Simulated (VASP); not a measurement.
# K3TaO3 (P6/mmm) in VASP: notebook

Runs on K3TaO3. Level: PBE. Tasks: single point, relaxation of cell and atoms.

Program: VASP 6.6.1. These are calculated values, not measurements. Logs are shortened: lines on timing, memory, paths and dates and some standing lists are left out, and cuts for length are marked.

**1. The cell of the first run**

Symmetry: P6/mmm, No. 191, hexagonal system. The conventional cell has a = 7.779 Å, b = 7.779 Å, c = 4.408 Å, α = 90.00°, β = 90.00°, γ = 120.00°. Within 2.9 Å of K (site symmetry mmm) lie 2 O at 2.20 Å. Ta (site symmetry 6/mmm) has 6 K at 3.89 Å and 2 Ta at 4.41 Å and 12 O at 4.47 Å within 5.1 Å. O (site symmetry mmm) has 2 K at 2.20 Å within 2.9 Å.

The cell was generated, and may not be a known phase.

**2. Single point, PBE**

File INCAR:

```
  PREC = Accurate
  ENCUT = 700
  EDIFF = 1E-6
  ISMEAR = 0
  SIGMA = 0.15
  LREAL = False
  LASPH = True
  NELM = 120
  ALGO = Normal
  ISIF = 2
  LWAVE = False
  LCHARG = False
  GGA = PE
  NBANDS = 38
  GGA_COMPAT = False
```

File KPOINTS:

```
Automatic mesh
0
Gamma
  2 2 3
```

File POSCAR:

```
K3TaO3
1.0
    7.7793338262      0.0000000000      0.0000000000
   -3.8896669131      6.7371007180      0.0000000000
    0.0000000000      0.0000000000      4.4076077200
K Ta O
3 1 3
Direct
    0.5000000000      0.0000000000      0.5000000000
    0.0000000000      0.5000000000      0.5000000000
    0.5000000000      0.5000000000      0.5000000000
    0.0000000000      0.0000000000      0.5000000000
    0.5000000000      0.0000000000      0.0000000000
    0.0000000000      0.5000000000      0.0000000000
    0.5000000000      0.5000000000      0.0000000000
```

Potentials or basis: VASP PAW PBE potentials, release 64 (K_sv, Ta_sv_GW, O).

On the command line:

```console
$ cat potpaw_PBE.64/K_sv/POTCAR potpaw_PBE.64/Ta_sv_GW/POTCAR potpaw_PBE.64/O/POTCAR > POTCAR
$ mpirun -np 1 vasp_std > vasp.out
```

OUTCAR:

```text
PREC = Accurate
   ENCUT = 700
   EDIFF = 1E-6
   ISMEAR = 0
   LREAL = False
   LASPH = True
   NELM = 120
   ISIF = 2
   GGA = PE

 ion  position               nearest neighbor table
   1  0.500  0.000  0.500-   5 2.20   5 2.20
   2  0.000  0.500  0.500-   6 2.20   6 2.20
   3  0.500  0.500  0.500-   7 2.20   7 2.20
   4  0.000  0.000  0.500-
   5  0.500  0.000  0.000-   1 2.20   1 2.20
   6  0.000  0.500  0.000-   2 2.20   2 2.20
   7  0.500  0.500  0.000-   3 2.20   3 2.20

  LATTYP: Found a hexagonal cell.
 ALAT       =     7.7793338262
 C/A-ratio  =     0.5665790694

  Lattice vectors:

 A1 = (   7.7793338262,   0.0000000000,   0.0000000000)
 A2 = (  -3.8896669131,   6.7371007180,   0.0000000000)
 A3 = (   0.0000000000,   0.0000000000,   4.4076077200)

Analysis of symmetry for initial positions (statically):
=====================================================================
 Subroutine PRICEL returns:
 Original cell was already a primitive cell.

 Routine SETGRP: Setting up the symmetry group for a
 hexagonal supercell.

 Subroutine GETGRP returns: Found 24 space group operations
 (whereof 24 operations were pure point group operations)
 out of a pool of 24 trial point group operations.

The static configuration has the point symmetry D_6h.

Analysis of symmetry for dynamics (positions and initial velocities):
=====================================================================
 Subroutine PRICEL returns:
 Original cell was already a primitive cell.

 Routine SETGRP: Setting up the symmetry group for a
 hexagonal supercell.

 Subroutine GETGRP returns: Found 24 space group operations
 (whereof 24 operations were pure point group operations)
 out of a pool of 24 trial point group operations.

The dynamic configuration has the point symmetry D_6h.

 Subroutine INISYM returns: Found 24 space group operations
 (whereof 24 operations are pure point group operations),
 and found     1 'primitive' translations

----------------------------------------------------------------------------------------

                                     Primitive cell

  volume of cell :     231.0034

  direct lattice vectors                    reciprocal lattice vectors
     7.779333826  0.000000000  0.000000000     0.128545711  0.074215901  0.000000000
    -3.889666913  6.737100718  0.000000000     0.000000000  0.148431802  0.000000000
     0.000000000  0.000000000  4.407607720     0.000000000  0.000000000  0.226880445

  length of vectors
     7.779333826  7.779333826  4.407607720     0.148431802  0.148431802  0.226880445

  position of ions in fractional coordinates (direct lattice)
     0.500000000  0.000000000  0.500000000
     0.000000000  0.500000000  0.500000000
     0.500000000  0.500000000  0.500000000
     0.000000000  0.000000000  0.500000000
     0.500000000  0.000000000  0.000000000
     0.000000000  0.500000000  0.000000000
     0.500000000  0.500000000  0.000000000

  ion indices of the primitive-cell ions
   primitive index   ion index
                 1           1
                 2           2
                 3           3
                 4           4
                 5           5
                 6           6
                 7           7

----------------------------------------------------------------------------------------

 KPOINTS: Automatic mesh

Automatic generation of k-mesh.
 Grid dimensions read from file:
 generate k-points for:    2    2    3

 Generating k-lattice:

  Cartesian coordinates                     Fractional coordinates (reciprocal lattice)
     0.064272856  0.037107951  0.000000000     0.500000000  0.000000000  0.000000000
     0.000000000  0.074215901  0.000000000     0.000000000  0.500000000  0.000000000
     0.000000000  0.000000000  0.075626815     0.000000000  0.000000000  0.333333333

  Length of vectors
     0.074215901  0.074215901  0.075626815

  Shift w.r.t. Gamma in fractional coordinates (k-lattice)
     0.000000000  0.000000000  0.000000000

 Subroutine IBZKPT returns following result:
 ===========================================

 Found      4 irreducible k-points:

 Following reciprocal coordinates:
            Coordinates               Weight
  0.000000  0.000000  0.000000      1.000000
  0.500000 -0.000000  0.000000      3.000000
  0.000000  0.000000  0.333333      2.000000
  0.500000 -0.000000  0.333333      6.000000
   k-points           NKPTS =      4   k-points in BZ     NKDIM =      4   number of bands    NBANDS=     38
   number of dos      NEDOS =    301   number of ions     NIONS =      7
   total plane-waves  NPLWV = 196000
   dimension x,y,z NGX =    70 NGY =   70 NGZ =   40
   dimension x,y,z NGXF=   140 NGYF=  140 NGZF=   80
   ions per type =               3   1   3
   NGX,Y,Z   is equivalent  to a cutoff of  14.96, 14.96, 15.09 a.u.
   NGXF,Y,Z  is equivalent  to a cutoff of  29.92, 29.92, 30.17 a.u.
 SYSTEM =  unknown system
   PREC   = accura    normal or accurate (medium, high low for compatibility)
   ISTART =      0    job   : 0-new  1-cont  2-samecut
   ICHARG =      2    charge: 1-file 2-atom 10-const
   ISPIN  =      1    spin polarized calculation?
   LNONCOLLINEAR =      F non collinear calculations
   LSORBIT =      F    spin-orbit coupling
   LASPH  =      T    aspherical Exc in radial PAW
   ENCUT  =  700.0 eV  51.45 Ry    7.17 a.u.  16.78 16.78  9.51*2*pi/ulx,y,z
   NELM   =    120;   NELMIN=  2; NELMDL= -5     # of ELM steps
   EDIFF  = 0.1E-05   stopping-criterion for ELM
   LREAL  =      F    real-space projection
[... 7 lines left out ...]
   TEBEG  =    0.0;   TEEND  =   0.0 temperature during run
   PSTRESS=    0.0 pullay stress
   NELECT =      58.0000    total number of electrons
   NUPDOWN=      -1.0000    fix difference up-down
   EMIN   =  10.00;   EMAX   =-10.00  energy-range for DOS
   EFERMI =   0.00;   METHOD = LEGACY
   ISMEAR =     0;   SIGMA  =   0.15  broadening in eV -4-tet -1-fermi 0-gaus
   EFERMI_NEDOS =   21; number of points for ismear=-14 and -15
   IALGO  =     38    algorithm
   IMIX   =      4    mixing-type and parameters
     AMIX     =   0.40;   BMIX     =  1.00
     AMIX_MAG =   1.60;   BMIX_MAG =  1.00
  volume/ion in A,a.u.               =      33.00       222.70
  Fermi-wavevector in a.u.,A,eV,Ry     =   1.032788  1.951687 14.512681  1.066652
  Thomas-Fermi vector in A             =   2.167003
   LORBIT       =      0    0 simple, 1 ext, 2 COOP (PROOUT), +10 PAW based schemes
   GGA     = PE    functional components
   LHFCALC =     F    Hartree Fock is set to
   AEXX    =    0.0000 exact exchange contribution
   IVDW    =     0    specifies the selected vdW correction
   LEPSILON=     F    determine dielectric tensor
   LRPA    =     F    only Hartree local field effects (RPA)
 non-spin polarized calculation
 Gauss-broadening in eV      SIGMA  =   0.15
  energy-cutoff  :      700.00
  volume of cell :      231.00
 maximum number of plane-waves:      9775
 NGX is ok and might be reduce to    70
   NGX = 33   NGY = 33   NGZ = 19

 number of electron      58.0000000 magnetization

 Free energy of the ion-electron system (eV)
  ---------------------------------------------------
  ext. energy  EPLUGINS =         0.00000000
  ---------------------------------------------------
  free energy    TOTEN  =       -23.77303182 eV

  energy without entropy =      -23.52012715  energy(sigma->0) =      -23.64657949

 E-fermi :  -1.1501     XC(G=0):  -6.9859

 val. band max:       -1.1553753788   @ k =   0.0000   0.0000   0.0000
 cond. band min:      -1.1475811836   @ k =   0.0000   0.0000   0.3333
 fundamental gap:      0.0077941953
 Fermi energy:        -1.1500999090

 k-point     1 :       0.0000    0.0000    0.0000
  band No.  band energies     occupation
      1     -70.8584      2.00000
      2     -37.2539      2.00000
      3     -37.1281      2.00000
      4     -37.1281      2.00000
      5     -29.8109      2.00000
      6     -29.7870      2.00000
      7     -29.7870      2.00000
      8     -16.3731      2.00000
      9     -16.3287      2.00000
     10     -16.3287      2.00000
     11     -13.5881      2.00000
     12     -13.5521      2.00000
     13     -13.5176      2.00000
     14     -13.5176      2.00000
     15     -13.4895      2.00000
     16     -13.4895      2.00000
     17     -13.3347      2.00000
     18     -13.2980      2.00000
     19     -13.2980      2.00000
     20      -3.3727      2.00000
     21      -1.8191      2.00000
     22      -1.7917      2.00000
     23      -1.7917      2.00000
     24      -1.5698      1.99992
     25      -1.3354      1.91939
     26      -1.2133      1.44849
     27      -1.2133      1.44849
     28      -1.1554      1.03967
     29      -1.1554      1.03967
     30      -0.8018      0.00103
     31      -0.8018      0.00103
     32      -0.7661      0.00029
     33      -0.7198      0.00005
     34      -0.7198      0.00005
     35       2.0230      0.00000
     36       2.0230      0.00000
     37       2.6421      0.00000
     38       4.5987      0.00000

 k-point     2 :       0.5000   -0.0000    0.0000
  band No.  band energies     occupation
      1     -70.8583      2.00000
      2     -37.2539      2.00000
      3     -37.1281      2.00000
      4     -37.1281      2.00000
      5     -29.8029      2.00000
      6     -29.7950      2.00000
      7     -29.7869      2.00000
      8     -16.3583      2.00000
      9     -16.3437      2.00000
     10     -16.3288      2.00000
     11     -13.5407      2.00000
     12     -13.5299      2.00000
     13     -13.5292      2.00000
     14     -13.5177      2.00000
     15     -13.4339      2.00000
     16     -13.4205      2.00000
     17     -13.4152      2.00000
     18     -13.4031      2.00000
     19     -13.3067      2.00000
     20      -3.3511      2.00000
     21      -1.7299      2.00000
     22      -1.6282      1.99999
     23      -1.5954      1.99997
     24      -1.5589      1.99988
     25      -1.4593      1.99644
     26      -1.3695      1.96145
     27      -1.1787      1.21270
     28      -1.0614      0.40302
     29      -0.9672      0.08461
     30      -0.8500      0.00466
     31      -0.8185      0.00177
     32      -0.7358      0.00009
     33      -0.6980      0.00002
     34      -0.6871      0.00001
     35       0.7376      0.00000
     36       1.5481      0.00000
     37       4.0006      0.00000
     38       4.0742      0.00000

 k-point     3 :       0.0000    0.0000    0.3333
  band No.  band energies     occupation
      1     -70.8583      2.00000
      2     -37.2572      2.00000
      3     -37.1278      2.00000
      4     -37.1278      2.00000
      5     -29.7953      2.00000
      6     -29.7717      2.00000
      7     -29.7717      2.00000
      8     -17.0928      2.00000
      9     -17.0430      2.00000
     10     -17.0430      2.00000
     11     -13.5692      2.00000
     12     -13.4718      2.00000
     13     -13.4718      2.00000
     14     -13.3205      2.00000
     15     -13.2848      2.00000
     16     -13.2848      2.00000
     17     -12.2495      2.00000
     18     -12.2284      2.00000
     19     -12.2284      2.00000
     20      -2.7151      2.00000
     21      -2.1122      2.00000
     22      -2.1122      2.00000
     23      -2.0974      2.00000
     24      -2.0920      2.00000
     25      -2.0920      2.00000
     26      -2.0575      2.00000
     27      -1.5282      1.99964
     28      -1.3468      1.93634
     29      -1.3468      1.93634
     30      -1.1476      0.98105
     31      -1.1476      0.98105
     32      -1.0739      0.47260
     33      -0.9375      0.04505
     34      -0.9375      0.04505
     35       1.9456      0.00000
     36       2.4767      0.00000
     37       2.4767      0.00000
     38       3.1622      0.00000

 k-point     4 :       0.5000   -0.0000    0.3333
  band No.  band energies     occupation
      1     -70.8583      2.00000
      2     -37.2572      2.00000
      3     -37.1279      2.00000
      4     -37.1279      2.00000
      5     -29.7874      2.00000
      6     -29.7796      2.00000
      7     -29.7717      2.00000
      8     -17.0762      2.00000
      9     -17.0597      2.00000
     10     -17.0430      2.00000
     11     -13.5119      2.00000
     12     -13.4173      2.00000
     13     -13.4051      2.00000
     14     -13.3990      2.00000
     15     -13.3875      2.00000
     16     -13.2933      2.00000
     17     -12.2425      2.00000
     18     -12.2354      2.00000
     19     -12.2284      2.00000
     20      -2.6263      2.00000
     21      -2.1619      2.00000
     22      -2.1267      2.00000
     23      -2.1080      2.00000
     24      -1.9139      2.00000
     25      -1.9065      2.00000
     26      -1.7090      2.00000
     27      -1.7041      2.00000
     28      -1.6557      2.00000
     29      -1.3630      1.95524
     30      -1.1266      0.82496
     31      -1.0864      0.54831
     32      -1.0330      0.26938
     33      -1.0107      0.18864
     34      -0.9752      0.09910
     35       1.3872      0.00000
     36       2.0559      0.00000
     37       2.1311      0.00000
     38       4.4053      0.00000

------------------------ aborting loop because EDIFF is reached ----------------------------------------

  FORCE on cell =-STRESS in cart. coord.  units (eV):
  Direction    XX          YY          ZZ          XY          YZ          ZX
  --------------------------------------------------------------------------------------
  -------------------------------------------------------------------------------------
  Total        0.9516836      0.9516836      1.0251008      0.0000000      0.0000000      0.0000000
  in kB        6.6006209      6.6006209      7.1098225      0.0000000      0.0000000      0.0000000
  external PRESSURE =       6.7703547 kB  Pullay stress =       0.0000000 kB

 VOLUME and BASIS-vectors are now :
 -----------------------------------------------------------------------------
  energy-cutoff  :      700.00
  volume of cell :      231.00
      direct lattice vectors                 reciprocal lattice vectors
     7.779333826  0.000000000  0.000000000     0.128545711  0.074215901  0.000000000
    -3.889666913  6.737100718  0.000000000     0.000000000  0.148431802  0.000000000
     0.000000000  0.000000000  4.407607720     0.000000000  0.000000000  0.226880445

 POSITION                                       TOTAL-FORCE (eV/Angst)
 -----------------------------------------------------------------------------------
      3.88967      0.00000      2.20380        -0.000000      0.000000      0.000000
     -1.94483      3.36855      2.20380        -0.000000      0.000000      0.000000
      1.94483      3.36855      2.20380        -0.000000      0.000000      0.000000
      0.00000      0.00000      2.20380        -0.000000      0.000000      0.000000
      3.88967      0.00000      0.00000        -0.000000      0.000000      0.000000
     -1.94483      3.36855      0.00000        -0.000000      0.000000      0.000000
      1.94483      3.36855      0.00000         0.000000      0.000000      0.000000
 -----------------------------------------------------------------------------------
    total drift:                                0.000000     -0.000000      0.000000

  FREE ENERGIE OF THE ION-ELECTRON SYSTEM (eV)
  ---------------------------------------------------
  free  energy   TOTEN  =       -23.7730318189 eV

  energy  without entropy=      -23.5201271538  energy(sigma->0) =      -23.64657949
```

Wall time 2.4 min (1 thread of Intel Xeon 6975P-C (Granite Rapids), shared host); peak memory 0.48 GiB.

Results:

| Quantity | Value |
| --- | --- |
| Free energy | -23.7730 eV |
| Pressure | 0.7 GPa |
| Band gap on the k mesh | zero (bands 29 and 30 overlap by 0.18 eV) |

Caveat: the k points lie up to 0.48 Å⁻¹ apart; spin-orbit coupling is left out, which moves the levels of the heavy elements.

**3. Relaxation of cell and atoms, PBE**

This run uses another cell than the first one, of 25.62 Å³/atom.

File INCAR:

```
SYSTEM = K3TaO3
PREC = Accurate ; ENCUT = 700
EDIFF = 1E-7 ; ISMEAR = 0
SIGMA = 0.15 ; LREAL = .False.
LASPH = .True. ; NELM = 120
ALGO = Normal ; ISIF = 3
LWAVE = .False. ; LCHARG = .False.
GGA = PE ; IBRION = 2
NSW = 36 ; EDIFFG = -0.08
GGA_COMPAT = .False. ; NELMIN = 4
```

File KPOINTS:

```
regular mesh
0
Gamma
  2 2 3
  0 0 0
```

Edit POSCAR of step 2 so:

```diff
@@ -2,5 +2,5 @@
 1.0
-    7.7793338262      0.0000000000      0.0000000000
-   -3.8896669131      6.7371007180      0.0000000000
-    0.0000000000      0.0000000000      4.4076077200
+    6.3544578200      0.0000000000      0.0000000000
+   -3.1772289100      5.5031219000      0.0000000000
+    0.0000000000      0.0000000000      5.1284649800
 K Ta O
```

Potentials or basis: VASP PAW PBE potentials, release 64 (K_sv, Ta_sv_GW, O).

On the command line:

```console
$ cat potpaw_PBE.64/K_sv/POTCAR potpaw_PBE.64/Ta_sv_GW/POTCAR potpaw_PBE.64/O/POTCAR > POTCAR
$ mpirun -np 1 vasp_std > vasp.out
```

Run time: 23 min. Hardware: 1 thread of Intel Xeon Platinum 8259CL at 2.50GHz (Skylake/Cascade Lake), shared host; peak memory 0.45 GiB.

It converged, with:

```
Free energy                           : -23.7589 eV
Relaxed volume                        : 35.97 Å³/atom
Relaxed cell                          : a = 8.088 Å, b = 8.088 Å, c = 4.445 Å, α = 90.00°, β = 90.00°, γ = 120.00°
Space group after relaxing (to 0.1 Å) : P6/mmm (No. 191)
Energy gained by relaxing             : 243.5 meV/atom
Ionic steps                           : 15
Pressure after relaxing               : 0.0 GPa
Band gap on the k mesh                : zero (bands 29 and 30 overlap by 0.14 eV)
```

The path:
```csv
step,energy change (eV),largest force (eV/Å),pressure (GPa),volume (Å³)
1,0.0000,0.0000,0.23,179.34
2,-0.8045,0.0000,1.88,179.55
3,-1.0435,0.0000,2.71,178.55
4,0.9191,0.0000,13.60,173.15
5,-1.0716,0.0000,2.75,178.29
6,-0.8384,0.0000,6.13,176.22
7,-1.0993,0.0000,3.00,177.92
8,-1.0659,0.0000,4.22,177.18
9,-1.1029,0.0000,3.38,177.65
10,-1.4006,0.0000,1.96,195.57
11,-1.6702,0.0000,0.22,233.31
12,-1.6914,0.0000,-0.20,247.40
13,-1.6917,0.0000,-0.27,250.19
14,-1.6983,0.0000,0.22,252.85
15,-1.7047,0.0000,0.00,251.82
```

Final structure:
```
K Ta O
1.0
     8.08841    0.00000    0.00000
    -4.04421    7.00477    0.00000
     0.00000    0.00000    4.44469
K Ta O
3 1 3
Direct
  0.50000 0.00000 0.50000
  0.00000 0.50000 0.50000
  0.50000 0.50000 0.50000
  0.00000 0.00000 0.50000
  0.50000 0.00000 0.00000
  0.00000 0.50000 0.00000
  0.50000 0.50000 0.00000
```

Levels at points of the mesh, in eV from the Fermi level:
```tsv
k point	band 25	band 26	band 27	band 28	band 29	band 30	band 31	band 32	band 33	band 34
(0.00, 0.00, 0.00)	-0.16	-0.04	-0.04	-0.01	-0.01	0.34	0.34	0.36	0.39	0.39
(0.50, 0.00, 0.00)	-0.26	-0.19	-0.03	0.08	0.16	0.29	0.32	0.38	0.41	0.42
```

Caveat: the k points lie up to 0.47 Å⁻¹ apart in the final cell; the volume moved by over 15 % at a fixed basis, so the end points are rough; the highest band isn't always empty, so the run may have too few bands; spin-orbit coupling is left out, which moves the levels of the heavy elements.

The gap in the log of VASP goes by the Fermi energy; the results here count the filled bands.

Refining the calculation:

The output of one of the VASP runs behind these results (K3TaO3, PBE, 2×2×3 mesh) holds a warning:

```
Your highest band is occupied at some k-points! Unless you are
performing a calculation for an insulator or semiconductor, without
unoccupied bands, you have included TOO FEW BANDS!! Please increase
the parameter NBANDS in file INCAR to ensure that the highest band
is unoccupied at all k-points. It is always recommended to include
a few unoccupied bands to accelerate the convergence of
molecular-dynamics runs (even for insulators or semiconductors),
since the presence of unoccupied bands improves wavefunction
prediction and helps to suppress 'band-crossings'.
```

With 34 bands the highest one wasn't always empty. A run without an empty band can't tell whether further states should be occupied, and if they should, its results are off.

So the calculation was run again with this line in the INCAR, all else as before:

```
NBANDS = 48
```

The warning no longer appears.

|  | first run | second run |
| --- | --- | --- |
| energy per atom, σ → 0 (eV) | -3.3745 | -3.3745 |
| relaxed volume per atom (Å³) | 35.97 | 35.96 |
| relaxed length of the first cell vector (Å) | 8.088 | 8.087 |
| relaxed length of the third cell vector (Å) | 4.445 | 4.444 |

Here the values hardly move, which could only be known by checking.

Both runs used VASP 6.6.1, the later one in a build with local bug fixes. The second took 29 min on one core of an Intel Xeon Platinum 8259CL, on a shared host.
